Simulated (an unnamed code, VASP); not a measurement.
# MnMo in two plane-wave programs, part 2 of 2

One calculation is typed for both programs; each brings its own data sets and cutoff. How far apart do they land? The cell is invented: As first built, before any earlier steps moved the atoms (in the runner's words): it takes the VMo structure with some of its atoms replaced by other elements, volume scaled by an estimate. It may not be a known or stable phase. The cell is taken from a series of VASP runs on this material, whose earlier steps may have relaxed, scaled or displaced it; both programs get it as it stands.

VASP 6.6.1 and the unnamed code.

So far: The structure; VASP: relaxation of cell and atoms, PBE.

**3. The unnamed code: relaxation of cell and atoms, PBE**

Level of this step: the unnamed code beside VASP: Kohn-Sham DFT, plane waves, PBE (unnamed code).

The unnamed code runs on its default PAW (the set named soft_2) files.

The same cell, functional, mesh and smearing now go to the unnamed code, which takes its cutoff from its data sets.

Input file input.yaml:

```yaml
crystal:
  lattice:
    - [1.5526315009, -2.1411957889, 0.0]
    - [1.5526315009, 2.1411957889, 0.0]
    - [0.0, 0.0, 4.1100242759]
  atoms:
    - { symbol: Mo, position: [0.0, 0.0, 0.0], spin: 1.0 }
    - { symbol: Mn, position: [0.5, 0.5, 0.5], spin: 4.0 }
hamiltonian:
  xc: pbe
  pseudopotentials: { kind: paw }
magnetization:
  spin_polarized: true
kpoints:
  mp_grid: { grid: [8, 8, 5] }
scf:
  occupations: { method: fermi_dirac, width: 0.05 }
relax:
  f_tol: 0.01
  max_steps: 60
  cell: { stress_tol: 0.05 }
output:
  forces: true
  stress: true
  write_density: true
  write_potential: true
  elf: true
  volumetric_format: npy
```

Command:

```console
$ dft run input.yaml --threads 4 --pin off --max-ram 9216MiB --backend cpu --events-out ev --progress --plain --runs-dir out
```

Numbers of over 12 decimals in the logs are rounded to 6 here.

What it wrote:

```text
Engine: dft, x86_64-unknown-linux-gnu
Pseudopotentials: kind: paw
Pseudopotential: Mo, paw, valence charge 14, recommended cutoff 420 eV (normal), Mo.paw
Pseudopotential: Mn, paw, valence charge 15, recommended cutoff 420 eV (normal), Mn.paw
Functional definition: PBE
  parameter kappa = 0.804
  parameter beta = 0.066725
  exchange = pbe_x(kappa = kappa, mu = beta*pi^2/3)
  correlation = pbe_c(beta = beta)
Crystal: 2 atoms, lattice volume = 27.327 Å³
Basis set: ecut = 420 eV, 539 PW (Γ), exchange–correlation on 36×36×60 points (8 copies of the dense FFT grid, shifted against one another)
Bands: 21, of which v1, the nominal top of the filled ones, is band 15 counted from 1 (14 counted from 0)
Symmetry: 8 space group operations
Space group: Cmmm (ITA 65), of the structure as read, at distance tolerance 3.0e-5 Å
Magnetic group: BNS 65.481 (UNI 579), of the structure as read, at distance tolerance 3.0e-5 Å
k-points: 63 of 320
Non-local potential: Mo, projectors of the file, l = 0: 3, l = 1: 2, l = 2: 2, l = 3: 1
Non-local potential: Mn, projectors of the file, l = 0: 3, l = 1: 2, l = 2: 3, l = 3: 1
PAW form: soft (Blöchl's): semilocal exchange-correlation on the pseudo side does not see the compensation charge
PAW one-centre angular grid: Mo, 590 points (default); XC on 64 Gauss nodes
PAW one-centre angular grid: Mn, 590 points (default); XC on 64 Gauss nodes
Initial density: superposition of atomic densities (chi_scale 0.1, normalization cell)
Starting moments: Σ|m| = 5 μB on 2 of 2 sites
Initial wavefunctions: pseudopotential atomic-orbital guess
Functional: x = pbe(κ = 0.804, μ = 0.219515), c = pbe(β = 0.066725)
SCF iter   1: F=—  HF=-8853.984645 eV  |F-HF|=—  |Δ(HF+E_count)|=         —  Δρ=8.82e-2 (↑8.82e-2 ↓4.70e-2)  dr2=2.56e0  dr2_m=7.20e-1  M=3.276 μB ∫|m|=3.307 μB  β_m=0.30  ethr=3.10e-3  ⟨swp⟩=4.5  Hψ=10356  notcnv=0
Mixer restart at iter 1: flushing history
preconditioner: auto → none  [metal: Δε(μ)=0.032 eV  Ē_g=7.331 eV  σ=0.050 eV  W_gap=0.16  n_scr=6 (ndim 8)  ℏωp=25.6 eV  f_vac=0.000  D(μ)=1.95/eV (n_scr^D=22)  sad-step TF]
SCF iter   2: F=—  HF=-8853.637635 eV  |F-HF|=—  |Δ(HF+E_count)|=   3.47e-1  Δρ=6.05e-2 (↑6.05e-2 ↓4.20e-2)  dr2=1.53e0  dr2_m=4.18e-1  M=3.118 μB ∫|m|=3.192 μB  β_m=0.65  ethr=3.10e-3  ⟨swp⟩=2.0  Hψ=4315  notcnv=0  defer=97
SCF iter   3: F=—  HF=-8854.925793 eV  |F-HF|=—  |Δ(HF+E_count)|=    1.29e0  Δρ=1.07e-1 (↑1.07e-1 ↓3.88e-2)  dr2=6.43e0  dr2_m=5.12e-1  M=2.280 μB ∫|m|=2.807 μB  β_m=0.38  ethr=3.10e-3  ⟨swp⟩=3.8  Hψ=6135  notcnv=0  defer=100  recentre
SCF iter   4: F=—  HF=-8854.236884 eV  |F-HF|=—  |Δ(HF+E_count)|=   6.89e-1  Δρ=2.80e-2 (↑2.80e-2 ↓2.44e-2)  dr2=4.15e-2  dr2_m=1.64e-1  M=2.364 μB ∫|m|=2.893 μB  β_m=0.72  ethr=3.10e-3  ⟨swp⟩=3.7  Hψ=6237  notcnv=0  defer=104
SCF iter   5: F=—  HF=-8854.610201 eV  |F-HF|=—  |Δ(HF+E_count)|=         —  Δρ=4.59e-2 (↑4.59e-2 ↓2.48e-2)  dr2=1.55e-1  dr2_m=3.08e-1  M=1.460 μB ∫|m|=2.253 μB  β_m=0.72  ethr=1.43e-4  ⟨swp⟩=2.7  Hψ=5372  notcnv=0  defer=106
Mixer restart at iter 5: flushing history
SCF iter   6: F=—  HF=-8854.715786 eV  |F-HF|=—  |Δ(HF+E_count)|=   1.06e-1  Δρ=3.20e-2 (↑3.20e-2 ↓2.81e-2)  dr2=1.16e0  dr2_m=3.20e-3  M=1.595 μB ∫|m|=2.372 μB  β_m=0.55  ethr=1.43e-4  ⟨swp⟩=3.8  Hψ=6612  notcnv=0  defer=101
SCF iter   7: F=—  HF=-8854.648261 eV  |F-HF|=—  |Δ(HF+E_count)|=   6.75e-2  Δρ=4.82e-2 (↑4.82e-2 ↓1.08e-2)  dr2=5.16e-1  dr2_m=2.06e-1  M=1.299 μB ∫|m|=2.005 μB  β_m=0.36  ethr=1.43e-4  ⟨swp⟩=3.2  Hψ=6885  notcnv=0  defer=100
SCF iter   8: F=—  HF=-8854.604518 eV  |F-HF|=—  |Δ(HF+E_count)|=   4.37e-2  Δρ=2.23e-2 (↑2.23e-2 ↓6.71e-3)  dr2=7.87e-2  dr2_m=5.12e-2  M=1.328 μB ∫|m|=2.016 μB  β_m=0.44  ethr=1.43e-4  ⟨swp⟩=2.9  Hψ=5551  notcnv=0  defer=98
SCF iter   9: F=—  HF=-8854.593669 eV  |F-HF|=—  |Δ(HF+E_count)|=   1.08e-2  Δρ=3.00e-3 (↑3.00e-3 ↓8.69e-4)  dr2=2.16e-3  dr2_m=8.46e-4  M=1.320 μB ∫|m|=1.980 μB  β_m=0.46  ethr=1.43e-4  ⟨swp⟩=2.6  Hψ=4440  notcnv=0  defer=99
SCF iter  10: F=—  HF=-8854.593344 eV  |F-HF|=—  |Δ(HF+E_count)|=   3.24e-4  Δρ=6.57e-4 (↑6.57e-4 ↓4.95e-4)  dr2=6.82e-6  dr2_m=7.93e-5  M=1.318 μB ∫|m|=1.974 μB  β_m=0.73  ethr=7.44e-6  ⟨swp⟩=1.6  Hψ=3302  notcnv=0  defer=97
SCF iter  11: F=—  HF=-8854.593401 eV  |F-HF|=—  |Δ(HF+E_count)|=   5.67e-5  Δρ=1.49e-4 (↑1.49e-4 ↓1.36e-4)  dr2=1.44e-5  dr2_m=5.92e-7  M=1.313 μB ∫|m|=1.965 μB  β_m=0.65  ethr=2.35e-8  ⟨swp⟩=2.1  Hψ=4536  notcnv=0  defer=97
SCF iter  12: F=—  HF=-8854.593399 eV  |F-HF|=—  |Δ(HF+E_count)|=   1.55e-6  Δρ=7.00e-5 (↑7.00e-5 ↓3.31e-5)  dr2=6.15e-7  dr2_m=5.54e-7  M=1.311 μB ∫|m|=1.962 μB  β_m=0.82  ethr=2.35e-8  ⟨swp⟩=2.1  Hψ=4135  notcnv=0  defer=97
SCF iter  13: F=—  HF=-8854.593400 eV  |F-HF|=—  |Δ(HF+E_count)|=   2.88e-7  Δρ=2.23e-5 (↑2.23e-5 ↓8.71e-6)  dr2=5.76e-8  dr2_m=5.53e-8  M=1.311 μB ∫|m|=1.962 μB  β_m=0.91  ethr=2.12e-9  ⟨swp⟩=2.3  Hψ=3694  notcnv=0  defer=97
SCF iter  14: F=—  HF=-8854.593400 eV  |F-HF|=—  |Δ(HF+E_count)|=   4.11e-9  Δρ=3.57e-6 (↑3.57e-6 ↓2.81e-6)  dr2=4.38e-10  dr2_m=2.35e-9  M=1.311 μB ∫|m|=1.962 μB  β_m=0.96  ethr=1.98e-10  ⟨swp⟩=2.1  Hψ=3904  notcnv=0  defer=97
SCF iter  15: F=-8854.593400 eV  HF=-8854.593400 eV  |F-HF|=6.22e-10  |Δ(HF+E_count)|=  1.60e-10  Δρ=1.24e-6 (↑1.24e-6 ↓2.98e-7)  dr2=6.75e-10  dr2_m=8.23e-11  M=1.311 μB ∫|m|=1.962 μB  ethr=1.51e-12  ⟨swp⟩=4.0  Hψ=12863  notcnv=0
SCF 1 converged in 15 iterations: F = -8854.593400 eV  dr2 = 6.75e-10
  greatest PAW one-centre occupation: 1.000 electrons in one spin orbital (limit 2), on the Mn atom at site 1 (counted from 0), in its partial waves of l = 0
relax step   1: F+E_penalty+E_count = -8854.59339954 eV  Δ(F+E_penalty+E_count) = +0.000e0 eV  max|allowed force component| = 5.049e-29 eV/Å  Δτ_max = 0.0000 Å  P = +0.444 GPa  Ω = 27.327 Å³  (15 SCF iters, dr2 threshold 1.00e-7 eV, accepted)
[...]
relax step   2: F+E_penalty+E_count = -8854.59346430 eV  Δ(F+E_penalty+E_count) = -6.476e-5 eV  max|allowed force component| = 1.972e-31 eV/Å  Δτ_max = 0.0000 Å  P = -0.119 GPa  Ω = 27.404 Å³  energy of the carried Pulay correction = -2.523e-5 eV  (9 SCF iters, dr2 threshold 2.00e-7 eV, accepted)
[...]
relax step   3: F+E_penalty+E_count = -8854.59348889 eV  Δ(F+E_penalty+E_count) = -2.459e-5 eV  max|allowed force component| = 1.242e-29 eV/Å  Δτ_max = 0.0000 Å  P = -0.015 GPa  Ω = 27.394 Å³  energy of the carried Pulay correction = -2.190e-5 eV  (6 SCF iters, dr2 threshold 1.97e-7 eV, accepted)
[...]
relax step   4: F+E_penalty+E_count = -8854.59349787 eV  Δ(F+E_penalty+E_count) = -8.979e-6 eV  max|allowed force component| = 4.970e-29 eV/Å  Δτ_max = 0.0000 Å  P = +0.017 GPa  Ω = 27.395 Å³  energy of the carried Pulay correction = -2.222e-5 eV  (9 SCF iters, dr2 threshold 2.55e-8 eV, accepted)
[...]
relax step   5: F+E_penalty+E_count = -8854.59351944 eV  Δ(F+E_penalty+E_count) = -2.158e-5 eV  max|allowed force component| = 5.128e-29 eV/Å  Δτ_max = 0.0000 Å  P = +0.017 GPa  Ω = 27.395 Å³  stress off target by 2.53e-2 GPa  SCF on the basis re-selected at this cell (its energy is not comparable with the rows above)  (10 SCF iters)
basis re-selected at this cell: Δ(F+E_penalty+E_count) = -2.158e-5 eV, ΔP = +0.000 GPa vs the last step (what re-selecting the basis moved, of the pressure what is left beyond the Pulay correction that the steps carried, after the strain that the cell walked since its last selection, with what the two solves' SCF thresholds leave and, on support functions, any second-order correction that the steps lacked; it is no m [...]
SCF converged after 10 iterations
Magnetization: 1.3378 μB (15.1689 up, 13.8311 down)
Absolute magnetization: 1.9949 μB (∫|ρ↑−ρ↓|, with the PAW one-centre terms)
Spin contamination: 0.1550 ħ² per cell (⟨S²⟩ above its minimum at these occupations)
Per-site moments (μB) at R_I (Å): [(-0.231498, 1.063964), (1.629645, 1.063964)]
Free energy (F): -8854.593519 eV
Harris-Foulkes:  -8854.593519 eV  (|F-HF|=1.82e-12)
Internal energy: -8854.573254 eV  (E = F + TS)
E sigma→0 (E₀):  -8854.583387 eV
Entropy (-TS):   -0.020266 eV (-10.133 meV/atom)
Fermi energy:    19.824449 eV
--- Per-component energies (eV) ---
  E_band       = -232.717800
  E_kinetic    = 747.848953
  E_local      = -2514.470164  (includes V_loc(G=0)·N_el)
  E_nonlocal   = 382.403740
  E_hartree    = 983.915908
  E_xc         = -298.382891
  E_vxc        = -376.179117  (∫ρ·V_xc dr)
  E_paw        = -4499.711918  (= ΣΔE_a)
  E_vpaw       = -440.153029  (= ΣTr[D̂ρ^β])
  E_aug_tail   = 0.000038  (compensation charges beyond the density's cutoff)
  E_ewald      = -3656.176920
  E_smearing   = -0.020266  (= −TS)
  E_closure    = 0.000000  (closes the sum)
  Σ components = -8854.593519   (vs F -8854.593519, Δ=0.00e0)
--- Forces (eV/Å), atoms counted from 1 ---
  atom   1  Mo     0.00000000     0.00000000     0.00000000
  atom   2  Mn    -0.00000000     0.00000000     0.00000000
  max |Σ_I F_I| component: 9.94e-29 eV/Å
--- Stress (GPa, compression-positive) ---
        0.025264       0.000000       0.000000
        0.000000       0.013142       0.000000
        0.000000       0.000000       0.011951
  P = ⅓ Tr σ = 0.0168 GPa (0.168 kbar)
--- Band table (eV; the first three rows and the last of 126) ---
  k-point 0 ↑: bands = [... 11 lower, 17.9499, 18.5281, 18.5383, 19.3656, 19.7683, 21.7236, 22.1325, 22.5143, ... 2 higher]
  k-point 1 ↑: bands = [... 11 lower, 18.2491, 18.3210, 18.5527, 19.3513, 19.4174, 20.7237, 21.9804, 22.4362, ... 2 higher]
  k-point 2 ↑: bands = [... 11 lower, 17.8523, 18.3132, 18.8556, 18.9410, 19.3283, 19.4196, 21.6098, 21.7475, ... 2 higher]
  k-point 62 ↓: bands = [... 11 lower, 18.3826, 18.5767, 20.2205, 20.3282, 21.1901, 22.0228, 24.9517, 26.2172, ... 2 higher]
--- Relaxed structure (4 steps of the walk, 4 accepted, 1 SCFs on fresh bases) ---
  F+E_penalty+E_count = -8854.59351944 eV   max|allowed force component| = 5.128e-29 eV/Å   (the final SCF, on the basis selected at the relaxed cell)
  cell:  # Å, volume = 27.3951 Å³
    - [1.556056, -2.139640, 0.0]
    - [1.556056, 2.139640, 0.0]
    - [0.0, 0.0, 4.114127]
  atoms:
    - { symbol: Mo, position: [0.0, 0.0, 0.0] }
    - { symbol: Mn, position: [0.500000, 0.500000, 0.500000] }
```

The job ended after 11 s (4 threads of Intel Xeon Platinum 8375C at 2.90GHz (Ice Lake), shared host; peak memory 0.45 GiB).

**4. Differences**

Known differences besides the potentials themselves: both relaxations stop at a tolerance, which leaves soft axes loose, and VASP keeps its plane-wave basis; the data sets hold 29 valence electrons in the unnamed code (default PAW (the set named soft_2) files) and 27 in VASP; the cutoff is 420 eV in the unnamed code and 400 eV in VASP; VASP leaves aspherical gradient terms in its spheres out (LASPH is not set), the unnamed code keeps them; the unnamed code adds a Pulay correction to the stress that steers its cell, VASP none; site moments are counted in spheres of each program's own size. Total energies have different zeros and are not compared.

Compared:

```tsv
quantity	unnamed code	VASP	difference
volume (Å³)	27.40	27.32	+0.27 %
edge a after relaxation, in the typed setting (Å)	2.646	2.644	+0.06 %
edge c after relaxation, in the typed setting (Å)	4.114	4.107	+0.17 %
total moment (μB)	1.34	1.39	-0.05
moment on Mn2 (μB)	1.63	1.69	-0.06
moment on Mo1 (μB)	-0.23	-0.29	+0.06
```

The walks stopped with 0.02 GPa left in the unnamed code and 0.04 GPa in VASP; each walk ends within a tolerance, so the volume difference is uncertain by about these residues over the bulk modulus, most in soft cells.

**5. Results**

| Property | Result |
| --- | --- |
| difference in volume (relaxation of cell and atoms, PBE) | 0.27 % |

The difference in volume is 0.27 % (relaxation of cell and atoms, PBE), within the 1.2 % picked in this series as the mark of a large difference, as far as the stopping tolerances let one tell. Such differences can come from data sets, numerical settings and the points named under the comparisons, not from the functional's error against experiment.

**Rerun: LASPH was left off**

The run discussed here is shown in an earlier part, not in this one.

The input of VASP's cell relaxation of MnMo at PBE with 13.66 Å³ of cell an atom doesn't set LASPH, which is off by default. Inside the PAW spheres, exchange and correlation then miss part of what the density's non-spherical shape contributes. That usually matters most for d and f shells, such as those of Mo and Mn, and VASP doesn't warn of it.

The rerun turns LASPH on. Its thresholds are tighter too, and the first input is also run with tightened thresholds, to tell their effect from the setting's. Changes to INCAR:

```diff
-EDIFF = 1E-06
+EDIFF = 1E-08
-NELM = 100
+NELM = 300
-NSW = 60
+NSW = 200
-EDIFFG = -0.01
+EDIFFG = -0.0035
+KPAR = 2
+LASPH = .TRUE.
```

KPAR shares the k points among the ranks. The runs side by side:

| run | LASPH | volume (Å³/atom) | lattice constant c (Å) | moment of the cell (μB) | largest atomic moment (μB) |
| --- | --- | --- | --- | --- | --- |
| first run | off | 13.660 | 4.107 | 1.388 | 1.694 |
| tighter thresholds | off | 13.664 | 4.105 | 1.397 | 1.703 |
| rerun | on | 13.647 | 4.109 | 1.340 | 1.643 |

The first run was on 1 MPI rank of Intel Xeon Platinum 8259CL at 2.50GHz (Skylake/Cascade Lake), shared host. The new runs used another build of VASP 6.6.1, on 2 MPI ranks of AMD EPYC (Zen 4) in a virtual machine, shared host.

The largest atomic moment goes from 1.694 to 1.643 μB (-3.0 %). The new values replace the first ones. The other numbers above are still those of the first settings.

Beside the unnamed code, whose run is unchanged (differences are the unnamed code less VASP):

| quantity | unnamed code | VASP, first | VASP, rerun | difference, first | difference, rerun |
| --- | --- | --- | --- | --- | --- |
| volume (Å³/atom) | 13.698 | 13.660 | 13.647 | +0.037 | +0.051 |
| moment of the cell (μB) | 1.338 | 1.388 | 1.340 | -0.050 | -0.002 |

The rerun lies closer to the unnamed code in some rows, and farther from it in others.

[Lines on the potential files, build, host, timing and source positions are cut from VASP's logs without a mark.]

[Logs are printed without paths, hosts, clocks, repeated set-up lines and the standing remarks that a program may print on its own settings, such as how far it seeks lower states.]

[Hosts, paths, dates, database ids (printed as entryN), source tags and the programs' standing remarks are cut or masked in the printed files.]
